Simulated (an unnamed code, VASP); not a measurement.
# Cross-check of ZrSe3 between VASP and the unnamed code, part 2 of 2

One calculation is typed for both programs; each brings its own data sets. How far apart do they land? The cell is taken from a series of runs on this material, whose earlier steps may have relaxed, scaled, displaced or heated it; both programs get it as it stands.

VASP 6.6.1 and the unnamed code.

So far: Starting point; the unnamed code: G0W0 gap, LDA.

### 3. VASP: G0W0 gap, LDA

Level of this step: G0W0 on LDA; plane waves and PAW (Zr_sv_GW, Se_GW) (VASP).

The same cell, functional (in two slightly different forms) and mesh now go to VASP, with its own data sets.

Lines of VASP's logs that name or quote its potential files are left out.

The run reads the wave functions of an earlier VASP run, which isn't shown here.

Input file INCAR:

```
SYSTEM = ZrSe3
PREC = Accurate
ENCUT = 370
ISMEAR = 0
SIGMA = 0.01
LREAL = .FALSE.
GGA = CA
NBANDS = 155
LASPH = .TRUE.
ALGO = EVGW0
NELMGW = 1
ENCUTGW = 114.29
NOMEGA = 64
PRECFOCK = Fast
NBANDSGW = 38
LWAVE = .FALSE.
LCHARG = .FALSE.
```

Input file POSCAR:

```
ZrSe3
1.0
    5.4109000000      0.0000000000      0.0000000000
    0.0000000000      3.7488000000      0.0000000000
   -1.2294209091      0.0000000000      9.3636349901
Zr Se
2 6
Direct
    0.2850000000      0.2500000000      0.6560000000
    0.7150000000      0.7500000000      0.3440000000
    0.7620000000      0.2500000000      0.5540000000
    0.2380000000      0.7500000000      0.4460000000
    0.4560000000      0.2500000000      0.1740000000
    0.5440000000      0.7500000000      0.8260000000
    0.8880000000      0.2500000000      0.1690000000
    0.1120000000      0.7500000000      0.8310000000
```

Input file KPOINTS:

```
Automatic mesh
0
Gamma
2 4 1
0 0 0
```

Potentials, in the order of the species: Zr_sv_GW and Se_GW (LDA family, release 64).

Started as:

```
export OMP_NUM_THREADS=3
mpirun -np 1 vasp_std
```

Output:

```text
[banner, memory and clock lines left out]
running    1 mpi-ranks, on    1 nodes
 distrk:  each k-point on    1 cores,    1 groups
 distr:  one band on    1 cores,    1 groups
 Offloading initialized ...    1 GPUs detected
 POSCAR found type information on POSCAR ZrSe
 POSCAR found :  2 types and       8 ions
|                                                                             |
|           W    W    AA    RRRRR   N    N  II  N    N   GGGG   !!!           |
|           W    W   A  A   R    R  NN   N  II  NN   N  G    G  !!!           |
|           W    W  A    A  R    R  N N  N  II  N N  N  G       !!!           |
|           W WW W  AAAAAA  RRRRR   N  N N  II  N  N N  G  GGG   !            |
|           WW  WW  A    A  R   R   N   NN  II  N   NN  G    G                |
|           W    W  A    A  R    R  N    N  II  N    N   GGGG   !!!           |
|                                                                             |
|     The default for ENCUTGWSOFT is different in this version of VASP.       |
|     please manually set ENCUTGWSOFT =114.29 in the INCAR file.              |
|                                                                             |

 LDA part: xc-table for (Slater(with rela. corr.)+CA(PZ))
 , standard interpolation
 found WAVECAR, reading the header
 POSCAR, INCAR and KPOINTS ok, starting setup
 FFT: planning ... GRIDC
 FFT: planning ... GRID_SOFT
 FFT: planning ... GRID
 reading WAVECAR
 the WAVECAR file was read successfully
 initial charge from wavefunction

 The Fermi energy was updated, please check that it is located mid-gap
 values below the HOMO (VB) or above the LUMO (CB) will cause erroneous energies
 E-fermi :   4.8186

 calculate exact exchange contribution
 the WAVEDER file was read successfully
|                                                                             |
|           W    W    AA    RRRRR   N    N  II  N    N   GGGG   !!!           |
|           W    W   A  A   R    R  NN   N  II  NN   N  G    G  !!!           |
|           W    W  A    A  R    R  N N  N  II  N N  N  G       !!!           |
|           W WW W  AAAAAA  RRRRR   N  N N  II  N  N N  G  GGG   !            |
|           WW  WW  A    A  R   R   N   NN  II  N   NN  G    G                |
|           W    W  A    A  R    R  N    N  II  N    N   GGGG   !!!           |
|                                                                             |
|     Automatic setting of frequency mesh for GW failed. Frequency mesh       |
|     properly not suitable for determining QP energies. Consider             |
|     increasing number of kpoints.                                           |
|                                                                             |

energies w=
    0.000    0.000    0.548    0.000    1.095    0.000    1.640    0.000
    2.181    0.000    2.717    0.000    3.248    0.000    3.772    0.000
    4.290    0.000    4.801    0.000    5.304    0.000    5.800    0.000
    6.290    0.000    6.773    0.000    7.249    0.000    7.721    0.000
    8.187    0.000    8.650    0.000    9.109    0.000    9.565    0.000
   10.021    0.000   10.475    0.000   10.930    0.000   11.387    0.000
   11.847    0.000   12.311    0.000   12.780    0.000   13.256    0.000
   13.740    0.000   14.235    0.000   14.741    0.000   15.261    0.000
   15.797    0.000   16.351    0.000   16.926    0.000   17.526    0.000
   18.153    0.000   18.811    0.000   19.505    0.000   20.240    0.000
   21.023    0.000   21.859    0.000   22.758    0.000   23.730    0.000
   24.786    0.000   25.940    0.000   27.209    0.000   28.616    0.000
   30.187    0.000   31.956    0.000   33.965    0.000   36.272    0.000
   38.950    0.000   42.098    0.000   45.857    0.000   50.424    0.000
   56.090    0.000   63.303    0.000   72.788    0.000   85.805    0.000
  104.746    0.000  134.783    0.000  189.561    0.000  320.587    0.000
 responsefunction array rank=     544
 LDA part: xc-table for (Slater(with rela. corr.)+CA(PZ))
 , standard interpolation

 allocating  64 responsefunctions rank=   544
 shmem allocating  64 responsefunctions rank=   544
 response function shared by NCSHMEM nodes    1
 Doing            64  frequencies on each core in blocks of            64
NQ=   1    0.0000    0.0000    0.0000,
|.........|.........|.........|.........|.........|.........|.........|.........
 performed        130000 updates of chi_q(r,r)
 total number of BLAS operations        283.78 Gflops
NQ=   2    0.5000    0.0000    0.0000,
|.........|.........|.........|.........|.........|.........|.........|.........
 performed        260000 updates of chi_q(r,r)
 total number of BLAS operations        586.37 Gflops
NQ=   3    0.0000    0.2500    0.0000,
|.........|.........|.........|.........|.........|.........|.........|.........
 performed        414000 updates of chi_q(r,r)
 total number of BLAS operations        921.31 Gflops
NQ=   4    0.5000    0.2500    0.0000,
|.........|.........|.........|.........|.........|.........|.........|.........
 performed        568000 updates of chi_q(r,r)
 total number of BLAS operations       1254.96 Gflops
NQ=   5    0.0000    0.5000    0.0000,
|.........|.........|.........|.........|.........|.........|.........|.........
 performed        698000 updates of chi_q(r,r)
 total number of BLAS operations       1553.07 Gflops
NQ=   6    0.5000    0.5000    0.0000,
|.........|.........|.........|.........|.........|.........|.........|.........
 performed        828000 updates of chi_q(r,r)
 total number of BLAS operations       1862.46 Gflops
 resolving degeneracies of screened two electron integrals

 calculate QP shifts <psi_nk| G(iteration)W_0 |psi_nk>: iteration 1
 entering main loop
```

Parts of OUTCAR (step 3):

```text
ion  position               nearest neighbor table
   1  0.285  0.250  0.656-   4 2.72   4 2.72
   2  0.715  0.750  0.344-   3 2.72   3 2.72
   3  0.762  0.250  0.554-   2 2.72   2 2.72
   4  0.238  0.750  0.446-   1 2.72   1 2.72
   5  0.456  0.250  0.174-   7 2.34
   6  0.544  0.750  0.826-   8 2.34
   7  0.888  0.250  0.169-   5 2.34
   8  0.112  0.750  0.831-   6 2.34

  LATTYP: Found a simple monoclinic cell.
 ALAT       =     5.4109000000
 B/A-ratio  =     0.6928237447
 C/A-ratio  =     1.7453658356
 COS(beta)  =    -0.1301801047

 Subroutine GETGRP returns: Found  4 space group operations
 (whereof  2 operations were pure point group operations)

The static configuration has the point symmetry S_2 .
 The point group associated with its full space group is C_2h.

 Found      6 irreducible k-points:

   k-points           NKPTS =      6   k-points in BZ     NKDIM =      8   number of bands    NBANDS=    155

   dimension x,y,z NGX =    36 NGY =   24 NGZ =   60
   dimension x,y,z NGXF=    72 NGYF=   48 NGZF=  120

   ENCUT  =  370.0 eV  27.19 Ry    5.21 a.u.   8.49  5.88 14.81*2*pi/ulx,y,z

   NELECT =      60.0000    total number of electrons

  energy-cutoff  :      370.00
  volume of cell :      189.94
      direct lattice vectors                 reciprocal lattice vectors
     5.410900000  0.000000000  0.000000000     0.184812138 -0.000000000  0.024265353
     0.000000000  3.748800000  0.000000000     0.000000000  0.266752027 -0.000000000
    -1.229420909  0.000000000  9.363634990     0.000000000  0.000000000  0.106796132

 k-points in reciprocal lattice and weights: Automatic mesh
   0.00000000  0.00000000  0.00000000       0.125
   0.50000000  0.00000000  0.00000000       0.125
   0.00000000  0.25000000  0.00000000       0.250
   0.50000000  0.25000000  0.00000000       0.250
   0.00000000  0.50000000  0.00000000       0.125
   0.50000000  0.50000000  0.00000000       0.125

 E-fermi :   4.8186

 QP shifts <psi_nk| G(iteration)W_0 |psi_nk>: iteration 1
 for sc-GW calculations column KS-energies equals QP-energies in previous step
 and V_xc(KS)=  KS-energies - (<T + V_ion + V_H > + <T+V_H+V_ion>^1  + <V_x>^1)
 k-point   1 :       0.0000    0.0000    0.0000
  band No.  KS-energies  QP-energies   sigma(KS)   V_xc(KS)     V^pw_x(r,r')   Z            occupation Imag(sigma)
    ...
     27       3.9978       4.2788     -12.7512     -13.1245     -14.6452       0.7526       2.0000       0.1593
     28       4.1197       4.3888     -12.8128     -13.1697     -14.7756       0.7540       2.0000       0.1603
     29       4.5480       4.8763     -12.6902     -13.1231     -14.5803       0.7584       2.0000       0.1441
     30       4.6578       4.9029     -12.6525     -12.9737     -14.8842       0.7630       2.0000       0.1582
     31       5.3008       6.3092     -11.2745     -12.6036      -7.6321       0.7587       0.0000      -0.1793
     32       5.6619       6.8266     -11.7313     -13.2871      -7.5424       0.7486       0.0000      -0.2167
     33       7.3065       8.5465     -12.3665     -14.0275      -8.4193       0.7465       0.0000      -0.2340
     34       7.4936       8.8757     -12.9507     -14.8294      -8.4210       0.7357       0.0000      -0.2715
    ...

 k-point   2 :       0.5000    0.0000    0.0000
  band No.  KS-energies  QP-energies   sigma(KS)   V_xc(KS)     V^pw_x(r,r')   Z            occupation Imag(sigma)
    ...
     27       3.7114       3.9389     -12.0024     -12.3038     -14.0350       0.7549       2.0000       0.1692
     28       4.1443       4.4155     -12.2050     -12.5643     -14.0459       0.7548       2.0000       0.1504
     29       4.3163       4.5071     -12.5909     -12.8425     -14.7991       0.7582       2.0000       0.1638
     30       4.3927       4.6021     -12.6473     -12.9235     -14.7879       0.7585       2.0000       0.1595
     31       4.9793       5.8787     -10.6854     -11.8810      -7.8937       0.7522       0.0000      -0.1514
     32       5.3258       6.2928     -10.8470     -12.1319      -7.9302       0.7526       0.0000      -0.1696
     33       5.7678       6.8952     -11.7100     -13.2128      -7.7271       0.7502       0.0000      -0.2101
     34       5.8603       6.9655     -11.7287     -13.2009      -7.8310       0.7507       0.0000      -0.2102
    ...

 k-point   3 :       0.0000    0.2500    0.0000
  band No.  KS-energies  QP-energies   sigma(KS)   V_xc(KS)     V^pw_x(r,r')   Z            occupation Imag(sigma)
    ...
     27       3.3796       3.5098     -12.1407     -12.3142     -14.5469       0.7508       2.0000       0.1927
     28       3.4638       3.6551     -12.3020     -12.5577     -14.4451       0.7479       2.0000       0.1898
     29       3.6617       3.8201     -12.3013     -12.5143     -14.5553       0.7439       2.0000       0.1913
     30       3.7857       3.9341     -12.2462     -12.4435     -14.6878       0.7523       2.0000       0.1867
     31       6.4195       7.6422     -12.1953     -13.8359      -7.9498       0.7452       0.0000      -0.2338
     32       6.6179       7.8007     -11.9162     -13.5118      -7.4859       0.7413       0.0000      -0.2577
     33       7.3375       8.6578     -12.6079     -14.3977      -8.0739       0.7377       0.0000      -0.2729
     34       7.4601       8.7662     -12.3323     -14.0722      -8.2027       0.7507       0.0000      -0.2300
    ...

 k-point   4 :       0.5000    0.2500    0.0000
  band No.  KS-energies  QP-energies   sigma(KS)   V_xc(KS)     V^pw_x(r,r')   Z            occupation Imag(sigma)
    ...
     27       3.3732       3.5819     -12.3659     -12.6435     -14.6202       0.7517       2.0000       0.1871
     28       3.3989       3.6027     -12.3202     -12.5915     -14.5727       0.7509       2.0000       0.1881
     29       3.4962       3.7116     -12.3628     -12.6499     -14.5496       0.7501       2.0000       0.1850
     30       3.6858       3.8937     -12.4767     -12.7539     -14.6718       0.7500       2.0000       0.1835
     31       5.0213       6.0126     -10.4449     -11.7615      -7.3939       0.7529       0.0000      -0.1692
     32       5.2349       6.2610     -10.5847     -11.9460      -7.4762       0.7538       0.0000      -0.1788
     33       6.6730       7.8758     -12.1432     -13.7654      -7.8527       0.7415       0.0000      -0.2513
     34       6.7152       7.9322     -12.2095     -13.8587      -7.7644       0.7379       0.0000      -0.2647
    ...

[... 2 further parts left out ...]
```

### 4. Side by side

Known differences besides the potentials themselves: the two LDA forms differ slightly; fixed occupations in the unnamed code, narrow Gaussian smearing in VASP; VASP integrates the frequencies in full, the unnamed code fits a plasmon pole; the data sets hold 168 valence electrons in the unnamed code (on norm-conserving files, of PseudoDojo where its log says so) and 60 in VASP; the cutoff is 1306.15 eV in the unnamed code and 370 eV in VASP; VASP's log shows a relativistic correction to its local exchange, the unnamed code's none; the unnamed code's G0W0 levels solve the quasiparticle equation, VASP's are linearised; the unnamed code's log warns that its cutoff lies below the recommended one. Total energies have different zeros and are not compared.

Both answers:

```
                   quantity  unnamed  VASP  difference
  G0W0 gap on the mesh (eV)    0.87  0.98       -0.10
Kohn-Sham gap under it (eV)    0.32  0.32        0.00
```

VASP's log warns that its frequency grid doesn't suit quasiparticle energies on this mesh.

### 5. Summary of results

```json
{
  "difference in G0W0 gap on the mesh (G0W0 gap, LDA)": "-0.10 eV"
}
```

**Reading.** The difference in G0W0 gap on the mesh is -0.10 eV (G0W0 gap, LDA). The data sets hold unlike numbers of valence electrons (168 in the unnamed code and 60 in VASP), so part of the differences may come from the potentials. How closely two codes agree says nothing of how well the functional describes the real material.

### A fault in the set-up: too few frequencies

One thing was left open. The log of VASP's run of step 3 says:

```text
 -----------------------------------------------------------------------------
|                                                                             |
|           W    W    AA    RRRRR   N    N  II  N    N   GGGG   !!!           |
|           W    W   A  A   R    R  NN   N  II  NN   N  G    G  !!!           |
|           W    W  A    A  R    R  N N  N  II  N N  N  G       !!!           |
|           W WW W  AAAAAA  RRRRR   N  N N  II  N  N N  G  GGG   !            |
|           WW  WW  A    A  R   R   N   NN  II  N   NN  G    G                |
|           W    W  A    A  R    R  N    N  II  N    N   GGGG   !!!           |
|                                                                             |
|     Automatic setting of frequency mesh for GW failed. Frequency mesh       |
|     properly not suitable for determining QP energies. Consider             |
|     increasing number of kpoints.                                           |
|                                                                             |
 -----------------------------------------------------------------------------
```

NOMEGA = 64 has to cover frequencies up to 321 eV, and near 10 eV its points are 0.46 eV apart. Its first step, 0.55 eV, is too large beside a starting gap of 0.32 eV. The warning suggests more k points, but the grid itself can be refined on the same mesh. A coarse grid also brings a wide broadening, because the default CSHIFT goes as OMEGAMAX/NOMEGA, and that shifts the quasiparticle levels.

The cure is more frequencies, with the end of the grid's dense part (OMEGAMAX) set by hand. CSHIFT is fixed as well, or the broadening would change with every grid. After a fresh ground state and empty bands, the GW step runs with these changes:

```diff
-NOMEGA = 64
+NOMEGA = 384
+MAXMEM = 1400
+OMEGAMAX = 30
+CSHIFT = 0.2
```

MAXMEM only caps each rank's memory. Started by `mpirun -np 5 vasp_std`, it gives these band edges in OUTCAR:

```text
 k-point   1 :       0.0000    0.0000    0.0000
  band No.  KS-energies  QP-energies   sigma(KS)   V_xc(KS)     V^pw_x(r,r')   Z            occupation Imag(sigma)
    ...
     30       4.6578       4.9367     -12.6006     -12.9737     -14.8842       0.7476       2.0000       0.0421
    ...
 k-point   2 :       0.5000    0.0000    0.0000
  band No.  KS-energies  QP-energies   sigma(KS)   V_xc(KS)     V^pw_x(r,r')   Z            occupation Imag(sigma)
    ...
     31       4.9793       5.8006     -10.7500     -11.8810      -7.8937       0.7262       0.0000      -0.0423
```

All runs of the test:

| run | NOMEGA | OMEGAMAX (eV) | CSHIFT (eV) | spacing near 10 eV (eV) | grid warning | gap (eV) |
| --- | --- | --- | --- | --- | --- | --- |
| first run | 64 | default | default | 0.46 | yes | 0.976 |
| the same again | 64 | default | default | 0.46 | yes | 0.976 |
| test | 192 | 30 | 0.4 | 0.12 | no | 0.898 |
| test | 192 | 30 | 0.2 | 0.12 | no | 0.868 |
| rerun | 384 | 30 | 0.2 | 0.12 | no | 0.864 |
| test | 384 | 30 | 0.1 | 0.12 | no | 0.856 |

Doubling the grid from 192 to 384 points moves the gap by 4 meV, and the warning is gone. By the logs the larger grid is no finer near 10 eV, so it doesn't test the spacing there. Halving the broadening from 0.4 to 0.2 eV moves it by 30 meV, and halving it again by 8 meV. Apart from that spacing, that leaves about 0.02 eV of doubt from the frequency integration. The first run was on 1 × NVIDIA H100 80GB HBM3 (shared with other runs) with 1 MPI rank × 3 threads of AMD EPYC 7R13 (Zen 3), shared host. The new runs used another build of VASP 6.6.1, on 5 MPI ranks of AMD EPYC (Zen 5) in a virtual machine, shared host.

The quasiparticle gap on this mesh is 0.86 eV, not 0.98 eV: the first grid put it 0.11 eV (13 %) too high. The GW correction to the starting gap is +0.54 eV in place of +0.65 eV. The smallest direct gap goes from 1.28 to 1.16 eV. Anything else that rests on VASP's first quasiparticle levels still carries the first grid's error. The reruns keep the bands, response cutoff and k mesh of the first, so they say nothing about convergence in those.

Beside the unnamed code, whose run is unchanged:

| quantity (eV) | unnamed code | VASP, first | VASP, rerun | difference, first | difference, rerun |
| --- | --- | --- | --- | --- | --- |
| G0W0 gap | 0.87 | 0.98 | 0.86 | -0.10 | +0.01 |

The two programs' G0W0 gaps were 0.10 eV apart, and now are 0.01 eV apart. Most of the first difference came from VASP's frequency grid.

[Lines on the potential files, build, host, timing and source positions are cut from VASP's logs without a mark.]

[Logs are printed without paths, hosts, clocks, repeated set-up lines and the standing remarks that a program may print on its own settings, such as how far it seeks lower states.]

[Hosts, paths, dates, database ids (printed as entryN), source tags and the programs' standing remarks are cut or masked in the printed files.]

[VASP runs that did not converge can be left out without a line of their own.]
